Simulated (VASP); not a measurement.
The system is BeCr3.

```
CELL_PARAMETERS angstrom
3.51121 0.00000 0.00000
0.00000 3.51121 0.00000
0.00000 0.00000 3.51121
ATOMIC_POSITIONS crystal
Cr 0.50000 0.50000 0.00000
Cr 0.50000 0.00000 0.50000
Cr 0.00000 0.50000 0.50000
Be 0.00000 0.00000 0.00000
```

The cell comes from a database or a generator and needn't be the stable form of this composition.

* Program: VASP 6.6.1
* Task: relaxation of cell and atoms
* Functional: PBEsol
* Potentials or basis: VASP PAW PBE potentials, release 64 (Cr_pv, Be)
* Cutoff: 600 eV
* k mesh: 6 × 6 × 6
* Occupations: fermi-dirac, width 0.05 eV
* Spin: collinear spin, ferromagnetic start
* Starting moments: [3.0, 3.0, 3.0, 0.0] μB
* Hubbard terms: Cr d U = 8 eV

At the start: pressure 81.6 GPa; volume 10.82 Å³/atom.

Task: How do energy, volume and symmetry change on relaxing?

Result: Over 7 steps the energy falls by 1134.7 meV/atom and the volume is 17.44 Å³/atom (+61.2 %); space group Pm-3m (No. 221, to 0.05 Å); moment 14.30 μB per cell.

Step by step:
```csv
step,energy change (eV),largest force (eV/Å),pressure (GPa),volume (Å³)
1,0.0000,0.0000,81.57,43.29
2,-3.9690,0.0000,-8.37,87.80
3,-4.5357,0.0000,0.97,68.93
4,-4.5386,0.0000,-0.31,70.39
5,-4.5388,0.0000,0.20,69.76
6,-4.5388,0.0000,0.21,69.76
7,-4.5388,0.0000,0.18,69.76
```

Final structure:
```
Cr Be
1.0
     4.11661    0.00000    0.00000
     0.00000    4.11661    0.00000
     0.00000    0.00000    4.11661
Cr Be
3 1
Cartesian
  2.0583 2.0583 0.0000
  2.0583 0.0000 2.0583
  0.0000 2.0583 2.0583
  0.0000 0.0000 0.0000
```

Caveat: the electronic state changed during the relaxation; the volume moved by over 15 % at a fixed basis, so the end points are rough; the PAW data sets were made with another functional, which shifts forces and pressure a little; the U is typed as a test and isn't derived for this compound.

The PBEsol+U cell relaxation behind this (4 atoms in its input) took 1.9 min of wall time on one MPI rank of Intel Xeon 6975P-C (Granite Rapids). Launch command: `mpirun -np 1 vasp_std > vasp.out`. The host was shared with other jobs, which can slow a run.

A second look at the settings:

There is a warning in the output of the VASP run above:

```
Your highest band is occupied at some k-points! Unless you are
performing a calculation for an insulator or semiconductor, without
unoccupied bands, you have included TOO FEW BANDS!! Please increase
the parameter NBANDS in file INCAR to ensure that the highest band
is unoccupied at all k-points. It is always recommended to include
a few unoccupied bands to accelerate the convergence of
molecular-dynamics runs (even for insulators or semiconductors),
since the presence of unoccupied bands improves wavefunction
prediction and helps to suppress 'band-crossings'.
```

With 28 bands the highest one wasn't always empty. A run without an empty band can't tell whether further states should be occupied, and if they should, its results are off.

The run was repeated with this line in the INCAR, all else as before:

```
NBANDS = 40
```

The warning no longer appears.

|  | first run | second run |
| --- | --- | --- |
| relaxed volume per atom (Å³) | 17.44 | 17.45 |
| relaxed length of the first cell vector (Å) | 4.117 | 4.117 |
| size of the cell's net moment (μB) | 14.30 | 14.30 |

Here the values hardly move, which could only be known by checking.

Both runs used VASP 6.6.1, the later one in a build with local bug fixes. The second took 190 s on one core of an Intel Xeon 6975P-C, on a shared host.
